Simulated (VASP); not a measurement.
Crystal: In2SiS.

```
In Si S
1.0
     3.48717    0.00000    0.00000
     0.00000    3.48717    0.00000
     0.00000    0.00000    7.13604
In Si S
2 1 1
Direct
  0.50000 0.50000 0.28426
  0.50000 0.50000 0.71574
  0.00000 0.00000 0.50000
  0.00000 0.00000 0.00000
```

The cell was generated, and may not be a known phase.

| Quantity | Value |
| --- | --- |
| Program | VASP 6.6.1 |
| Task | relaxation of cell and atoms |
| Functional | PBE |
| Potentials or basis | VASP PAW PBE potentials, release 64 (In_d, Si, S) |
| Cutoff | 500 eV |
| k mesh | 4 × 4 × 2 |
| Occupations | gaussian, width 0.15 eV |
| Spin | no spin polarisation |

At the start: pressure 0.8 GPa; volume 21.69 Å³/atom.

**Question.** How do energy, volume and symmetry change on relaxing?

**Answer.** Over 8 steps the energy falls by 165.7 meV/atom and the volume is 20.96 Å³/atom (-3.4 %); space group P4/mmm (No. 123, to 0.1 Å) before and after.

Step by step:
```tsv
step	energy change (eV)	largest force (eV/Å)	pressure (GPa)	volume (Å³)
1	0.0000	1.6798	0.80	86.78
2	-0.3380	1.2204	-0.91	88.08
3	-0.5767	0.4065	-2.66	89.80
4	-0.5820	0.2662	-2.77	90.06
5	-0.6418	0.0897	0.62	83.87
6	-0.6429	0.1246	0.16	84.57
7	-0.6624	0.0021	0.30	83.93
8	-0.6627	0.0218	0.34	83.84
```

Final structure:
```
In Si S
1.0
     3.56293    0.00000    0.00000
     0.00000    3.56293    0.00000
     0.00000    0.00000    6.60439
In Si S
2 1 1
Cartesian
  1.7815 1.7815 1.6109
  1.7815 1.7815 4.9935
  0.0000 0.0000 3.3022
  0.0000 0.0000 0.0000
```

Caveat: the k points lie up to 0.48 Å⁻¹ apart in the final cell; the highest band isn't always empty, so the run may have too few bands.

The PBE cell relaxation behind this (4 atoms in its input) took 3.3 min of wall time on one MPI rank of Intel Xeon 8481C. Launch command: `mpirun -np 1 vasp_std > vasp.out`. The host was shared with other jobs, which can slow a run.

A second look at the settings:

There is a warning in the output of the VASP run above:

```
Your highest band is occupied at some k-points! Unless you are
performing a calculation for an insulator or semiconductor, without
unoccupied bands, you have included TOO FEW BANDS!! Please increase
the parameter NBANDS in file INCAR to ensure that the highest band
is unoccupied at all k-points. It is always recommended to include
a few unoccupied bands to accelerate the convergence of
molecular-dynamics runs (even for insulators or semiconductors),
since the presence of unoccupied bands improves wavefunction
prediction and helps to suppress 'band-crossings'.
```

With 22 bands the highest one wasn't always empty. A run without an empty band can't tell whether further states should be occupied, and if they should, its results are off.

The run was repeated with this line in the INCAR, and nothing else changed:

```
NBANDS = 31
```

The warning no longer appears.

|  | first run | second run |
| --- | --- | --- |
| relaxed volume per atom (Å³) | 20.96 | 20.96 |
| relaxed length of the first cell vector (Å) | 3.563 | 3.563 |
| relaxed length of the third cell vector (Å) | 6.604 | 6.604 |

Here the values hardly move, which could only be known by checking.

Both runs used VASP 6.6.1, the later one in a build with local bug fixes. The second took 145 s on one core of an Intel Xeon Platinum 8375C, on a shared host.
